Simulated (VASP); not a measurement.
# CaGd3Ru (Pm-3m) in VASP: single point with PBE

Aim: the single point of CaGd3Ru with PBE.

All numbers are computed with VASP 6.6.1; they aren't measurements. Logs are shortened: lines on timing, memory, paths and dates and some standing lists are left out, and cuts for length are marked.

### 1 The cell of the first run

The structure is cubic, space group Pm-3m (No. 221). Conventional cell: a = 5.485 Å, b = 5.485 Å, c = 5.485 Å, α = 90.00°, β = 90.00°, γ = 90.00°. Within 5.1 Å of Ca (site symmetry m-3m) lie 12 Gd at 3.88 Å and 8 Ru at 4.75 Å. Within 3.6 Å of Gd (site symmetry 4/mmm) lie 2 Ru at 2.74 Å. Ru (site symmetry m-3m) has 6 Gd at 2.74 Å within 3.6 Å.

The cell was generated, and may not be a known phase.

### 2 Single point, PBE, collinear spin, ferromagnetic start

INCAR reads:

```
PREC = Accurate
ENCUT = 520
EDIFF = 1E-7
ISMEAR = 0
SIGMA = 0.1
LREAL = False
LASPH = True
NELM = 150
ALGO = Normal
ISIF = 2
LWAVE = False
LCHARG = False
ISPIN = 2
MAGMOM = 0 7 7 7 0
LORBIT = 11
LMAXMIX = 6
GGA = PE
NBANDS = 51
```

KPOINTS reads:

```
regular mesh
0
Gamma
  4 4 4
```

POSCAR reads:

```
CaGd3Ru
1.0
    5.4854527354      0.0000000000      0.0000000000
    0.0000000000      5.4854527354      0.0000000000
    0.0000000000      0.0000000000      5.4854527354
Ca Gd Ru
1 3 1
Direct
    0.0000000000      0.0000000000      0.0000000000
    0.0000000000      0.5000000000      0.5000000000
    0.5000000000      0.0000000000      0.5000000000
    0.5000000000      0.5000000000      0.0000000000
    0.5000000000      0.5000000000      0.5000000000
```

Potentials or basis: VASP PAW PBE potentials, release 64 (Ca_sv, Gd, Ru_pv).

Launch:

```bash
$ cat potpaw_PBE.64/Ca_sv/POTCAR potpaw_PBE.64/Gd/POTCAR potpaw_PBE.64/Ru_pv/POTCAR > POTCAR
$ mpirun -np 1 vasp_std > vasp.out
```

OUTCAR:

```text
PREC = Accurate
   ENCUT = 520
   EDIFF = 1E-7
   ISMEAR = 0
   LREAL = False
   LASPH = True
   NELM = 150
   ISIF = 2
   ISPIN = 2
   LORBIT = 11
   GGA = PE

 ion  position               nearest neighbor table
   1  0.000  0.000  0.000-
   2  0.000  0.500  0.500-   5 2.74   5 2.74
   3  0.500  0.000  0.500-   5 2.74   5 2.74
   4  0.500  0.500  0.000-   5 2.74   5 2.74
   5  0.500  0.500  0.500-   2 2.74   3 2.74   4 2.74   4 2.74   3 2.74   2 2.74

  LATTYP: Found a simple cubic cell.
 ALAT       =     5.4854527354

  Lattice vectors:

 A1 = (   5.4854527354,   0.0000000000,   0.0000000000)
 A2 = (   0.0000000000,   5.4854527354,   0.0000000000)
 A3 = (   0.0000000000,   0.0000000000,   5.4854527354)

Analysis of symmetry for initial positions (statically):
=====================================================================
 Subroutine PRICEL returns:
 Original cell was already a primitive cell.

 Routine SETGRP: Setting up the symmetry group for a
 simple cubic supercell.

 Subroutine GETGRP returns: Found 48 space group operations
 (whereof 48 operations were pure point group operations)
 out of a pool of 48 trial point group operations.

The static configuration has the point symmetry O_h .

Analysis of symmetry for dynamics (positions and initial velocities):
=====================================================================
 Subroutine PRICEL returns:
 Original cell was already a primitive cell.

 Routine SETGRP: Setting up the symmetry group for a
 simple cubic supercell.

 Subroutine GETGRP returns: Found 48 space group operations
 (whereof 48 operations were pure point group operations)
 out of a pool of 48 trial point group operations.

The dynamic configuration has the point symmetry O_h .

Analysis of structural, dynamic, and magnetic symmetry:
=====================================================================
 Subroutine PRICEL returns:
 Original cell was already a primitive cell.

 Routine SETGRP: Setting up the symmetry group for a
 simple cubic supercell.

 Subroutine GETGRP returns: Found 48 space group operations
 (whereof 48 operations were pure point group operations)
 out of a pool of 48 trial point group operations.

The overall configuration has the point symmetry O_h .

 Subroutine INISYM returns: Found 48 space group operations
 (whereof 48 operations are pure point group operations),
 and found     1 'primitive' translations

----------------------------------------------------------------------------------------

                                     Primitive cell

  volume of cell :     165.0583

  direct lattice vectors                    reciprocal lattice vectors
     5.485452735  0.000000000  0.000000000     0.182300358  0.000000000  0.000000000
     0.000000000  5.485452735  0.000000000     0.000000000  0.182300358  0.000000000
     0.000000000  0.000000000  5.485452735     0.000000000  0.000000000  0.182300358

  length of vectors
     5.485452735  5.485452735  5.485452735     0.182300358  0.182300358  0.182300358

  position of ions in fractional coordinates (direct lattice)
     0.000000000  0.000000000  0.000000000
     0.000000000  0.500000000  0.500000000
     0.500000000  0.000000000  0.500000000
     0.500000000  0.500000000  0.000000000
     0.500000000  0.500000000  0.500000000

  ion indices of the primitive-cell ions
   primitive index   ion index
                 1           1
                 2           2
                 3           3
                 4           4
                 5           5

----------------------------------------------------------------------------------------

 KPOINTS: regular mesh

Automatic generation of k-mesh.
 Grid dimensions read from file:
 generate k-points for:    4    4    4

 Generating k-lattice:

  Cartesian coordinates                     Fractional coordinates (reciprocal lattice)
     0.045575090  0.000000000  0.000000000     0.250000000  0.000000000  0.000000000
     0.000000000  0.045575090  0.000000000     0.000000000  0.250000000  0.000000000
     0.000000000  0.000000000  0.045575090     0.000000000  0.000000000  0.250000000

  Length of vectors
     0.045575090  0.045575090  0.045575090

  Shift w.r.t. Gamma in fractional coordinates (k-lattice)
     0.000000000  0.000000000  0.000000000

 Subroutine IBZKPT returns following result:
 ===========================================

 Found     10 irreducible k-points:

 Following reciprocal coordinates:
            Coordinates               Weight
  0.000000  0.000000  0.000000      1.000000
  0.250000  0.000000  0.000000      6.000000
  0.500000  0.000000  0.000000      3.000000
  0.250000  0.250000  0.000000     12.000000
  0.500000  0.250000  0.000000     12.000000
  0.500000  0.500000  0.000000      3.000000
  0.250000  0.250000  0.250000      8.000000
  0.500000  0.250000  0.250000     12.000000
  0.500000  0.500000  0.250000      6.000000
  0.500000  0.500000  0.500000      1.000000
   k-points           NKPTS =     10   k-points in BZ     NKDIM =     10   number of bands    NBANDS=     51
   number of dos      NEDOS =    301   number of ions     NIONS =      5
   total plane-waves  NPLWV =  74088
   dimension x,y,z NGX =    42 NGY =   42 NGZ =   42
   dimension x,y,z NGXF=    84 NGYF=   84 NGZF=   84
   ions per type =               1   3   1
   NGX,Y,Z   is equivalent  to a cutoff of  12.73, 12.73, 12.73 a.u.
   NGXF,Y,Z  is equivalent  to a cutoff of  25.46, 25.46, 25.46 a.u.
 SYSTEM =  unknown system
   PREC   = accura    normal or accurate (medium, high low for compatibility)
   ISTART =      0    job   : 0-new  1-cont  2-samecut
   ICHARG =      2    charge: 1-file 2-atom 10-const
   ISPIN  =      2    spin polarized calculation?
   LNONCOLLINEAR =      F non collinear calculations
   LSORBIT =      F    spin-orbit coupling
   LASPH  =      T    aspherical Exc in radial PAW
   ENCUT  =  520.0 eV  38.22 Ry    6.18 a.u.  10.20 10.20 10.20*2*pi/ulx,y,z
   NELM   =    150;   NELMIN=  2; NELMDL= -5     # of ELM steps
   EDIFF  = 0.1E-06   stopping-criterion for ELM
   LREAL  =      F    real-space projection
   EDIFFG = 0.1E-05   stopping-criterion for IOM
   NSW    =      0    number of steps for IOM
   IBRION =     -1    ionic relax: 0-MD 1-quasi-New 2-CG
   NFREE  =      0    steps in history (QN), initial steepest desc. (CG)
   ISIF   =      2    stress and relaxation
   ISYM   =      2    0-nonsym 1-usesym 2-fastsym
   POTIM  = 0.5000    time-step for ionic-motion
   TEBEG  =    0.0;   TEEND  =   0.0 temperature during run
   PSTRESS=    0.0 pullay stress
   NELECT =      78.0000    total number of electrons
   NUPDOWN=      -1.0000    fix difference up-down
   EMIN   =  10.00;   EMAX   =-10.00  energy-range for DOS
   EFERMI =   0.00;   METHOD = LEGACY
   ISMEAR =     0;   SIGMA  =   0.10  broadening in eV -4-tet -1-fermi 0-gaus
   EFERMI_NEDOS =   21; number of points for ismear=-14 and -15
   IALGO  =     38    algorithm
   IMIX   =      4    mixing-type and parameters
     AMIX     =   0.40;   BMIX     =  1.00
     AMIX_MAG =   1.60;   BMIX_MAG =  1.00
  volume/ion in A,a.u.               =      33.01       222.77
  Fermi-wavevector in a.u.,A,eV,Ry     =   1.275148  2.409680 22.123102  1.626002
  Thomas-Fermi vector in A             =   2.407876
   LORBIT       =     11    0 simple, 1 ext, 2 COOP (PROOUT), +10 PAW based schemes
   GGA     = PE    functional components
   LHFCALC =     F    Hartree Fock is set to
   AEXX    =    0.0000 exact exchange contribution
   IVDW    =     0    specifies the selected vdW correction
   LEPSILON=     F    determine dielectric tensor
   LRPA    =     F    only Hartree local field effects (RPA)
 spin polarized calculation
 Gauss-broadening in eV      SIGMA  =   0.10
  energy-cutoff  :      520.00
  volume of cell :      165.06
 maximum number of plane-waves:      4468
 NGX is ok and might be reduce to    42

 number of electron      78.0000031 magnetization      21.5132548

 Free energy of the ion-electron system (eV)
  ---------------------------------------------------
  ext. energy  EPLUGINS =         0.00000000
  ---------------------------------------------------
  free energy    TOTEN  =       -46.97953107 eV

  energy without entropy =      -46.96098622  energy(sigma->0) =      -46.97025864

 E-fermi :   3.2145     XC(G=0):  -9.4153

 val. band max:        3.1857526441   @ k =   0.5000   0.5000   0.0000
 cond. band min:       3.2247772725   @ k =   0.2500   0.2500   0.2500
 fundamental gap:      0.0390246284
 Fermi energy:         3.2145062128

 spin component 1

 k-point     1 :       0.0000    0.0000    0.0000
  band No.  band energies     occupation
      1     -42.0606      1.00000
      2     -42.0383      1.00000
      3     -42.0383      1.00000
      4     -38.7760      1.00000
      5     -38.7760      1.00000
      6     -38.7760      1.00000
[... 529 lines left out ...]
     50       2.9740      0.99966
     51       3.9561      0.00000
 Fermi energy:         3.2145062128

 spin component 2

 k-point     1 :       0.0000    0.0000    0.0000
  band No.  band energies     occupation
      1     -38.9125      1.00000
      2     -38.8821      1.00000
      3     -38.8821      1.00000
      4     -38.8516      1.00000
      5     -38.8516      1.00000
      6     -38.8516      1.00000
[... 529 lines left out ...]
     50       4.3254      0.00000
     51       4.5884      0.00000

------------------------ aborting loop because EDIFF is reached ----------------------------------------

  FORCE on cell =-STRESS in cart. coord.  units (eV):
  Direction    XX          YY          ZZ          XY          YZ          ZX
  --------------------------------------------------------------------------------------
  -------------------------------------------------------------------------------------
  Total        0.0482296      0.0482296      0.0482296      0.0000000      0.0000000      0.0000000
  in kB        0.4681518      0.4681518      0.4681518      0.0000000      0.0000000      0.0000000
  external PRESSURE =       0.4681518 kB  Pullay stress =       0.0000000 kB

 VOLUME and BASIS-vectors are now :
 -----------------------------------------------------------------------------
  energy-cutoff  :      520.00
  volume of cell :      165.06
      direct lattice vectors                 reciprocal lattice vectors
     5.485452735  0.000000000  0.000000000     0.182300358  0.000000000  0.000000000
     0.000000000  5.485452735  0.000000000     0.000000000  0.182300358  0.000000000
     0.000000000  0.000000000  5.485452735     0.000000000  0.000000000  0.182300358

 POSITION                                       TOTAL-FORCE (eV/Angst)
 -----------------------------------------------------------------------------------
      0.00000      0.00000      0.00000         0.000000      0.000000      0.000000
      0.00000      2.74273      2.74273         0.000000      0.000000      0.000000
      2.74273      0.00000      2.74273         0.000000      0.000000      0.000000
      2.74273      2.74273      0.00000         0.000000      0.000000      0.000000
      2.74273      2.74273      2.74273         0.000000      0.000000      0.000000
 -----------------------------------------------------------------------------------
    total drift:                                0.000000     -0.000000      0.000000

  FREE ENERGIE OF THE ION-ELECTRON SYSTEM (eV)
  ---------------------------------------------------
  free  energy   TOTEN  =       -46.9795310690 eV

  energy  without entropy=      -46.9609862188  energy(sigma->0) =      -46.97025864

 total charge

# of ion       s       p       d       f       tot
--------------------------------------------------
    1        2.084   5.830   0.171   0.000   8.086
    2        2.069   5.583   0.540   7.026  15.218
    3        2.069   5.583   0.540   7.026  15.218
    4        2.069   5.583   0.540   7.026  15.218
    5        0.491   6.075   6.325   0.000  12.891
--------------------------------------------------
tot          8.781  28.653   8.117  21.079  66.631

 magnetization (x)

# of ion       s       p       d       f       tot
--------------------------------------------------
    1       -0.008   0.003   0.006   0.000   0.001
    2        0.003  -0.069   0.108   6.781   6.823
    3        0.003  -0.069   0.108   6.781   6.823
    4        0.003  -0.069   0.108   6.781   6.823
    5        0.005   0.011  -0.108   0.000  -0.092
--------------------------------------------------
tot          0.007  -0.193   0.221  20.343  20.378
```

Run time: 38 min. Hardware: 1 thread of Intel Xeon Platinum 8259CL at 2.50GHz (Skylake/Cascade Lake), shared host; peak memory 0.41 GiB.

What came out:

```yaml
Free_energy: -46.9795 eV
Pressure: 0.0 GPa
Net_moment: 21.51 μB per cell
Site_moments: Ca +0.00; Gd +6.82; Ru -0.09 μB
Valence_electrons_inside_the_program's_atomic_spheres: Ca 8.09; Gd 15.22; Ru 12.89
```

Levels at points of the mesh, in eV from the Fermi level:
Spin up:
```csv
k point,band 48,band 49,band 50,band 51
"(0.00, 0.00, 0.00)",-1.23,-1.23,0.84,0.84
"(0.50, 0.00, 0.00)",-0.59,-0.31,0.18,0.18
"(0.50, 0.50, 0.00)",-0.85,-0.52,-0.17,-0.03
"(0.50, 0.50, 0.50)",-0.80,-0.80,-0.24,0.74
```
Spin down:
| k point | band 25 | band 26 | band 27 | band 28 | band 29 | band 30 | band 31 | band 32 |
| --- | --- | --- | --- | --- | --- | --- | --- | --- |
| (0.00, 0.00, 0.00) | -2.57 | -1.85 | -0.84 | -0.84 | 0.40 | 0.40 | 0.40 | 0.44 |
| (0.50, 0.00, 0.00) | -2.37 | -1.45 | -0.51 | -0.03 | 0.33 | 0.37 | 0.37 | 0.37 |
| (0.50, 0.50, 0.00) | -1.58 | -1.20 | -0.89 | -0.84 | 0.22 | 0.33 | 0.34 | 0.37 |
| (0.50, 0.50, 0.50) | -1.55 | -1.55 | -1.20 | -1.20 | 0.04 | 0.34 | 0.34 | 0.34 |

Caveat: the highest band isn't always empty, so the run may have too few bands; spin-orbit coupling is left out, which moves the levels of the heavy elements; semilocal functionals describe open f shells poorly, which spoils levels, moments and volumes. The state reached can hang on the start; a lower one may exist.

Refining the calculation:

The output of the VASP run above holds a warning:

```
Your highest band is occupied at some k-points! Unless you are
performing a calculation for an insulator or semiconductor, without
unoccupied bands, you have included TOO FEW BANDS!! Please increase
the parameter NBANDS in file INCAR to ensure that the highest band
is unoccupied at all k-points. It is always recommended to include
a few unoccupied bands to accelerate the convergence of
molecular-dynamics runs (even for insulators or semiconductors),
since the presence of unoccupied bands improves wavefunction
prediction and helps to suppress 'band-crossings'.
```

With 51 bands the highest one wasn't always empty. A run without an empty band can't tell whether further states should be occupied, and if they should, its results are off.

So the calculation was run again with this line in the INCAR, and nothing else changed:

```
NBANDS = 72
```

The warning no longer appears.

|  | first run | second run |
| --- | --- | --- |
| energy per atom, σ → 0 (eV) | -9.3941 | -9.3940 |
| pressure (GPa) | 0.05 | 0.04 |
| size of the cell's net moment (μB) | 21.51 | 21.51 |

Here the changes are small in absolute terms, which could only be known by checking.

Both runs used VASP 6.6.1, the later one in a build with local bug fixes. The second took 37 min on one core of an Intel Xeon Platinum 8375C, on a shared host.
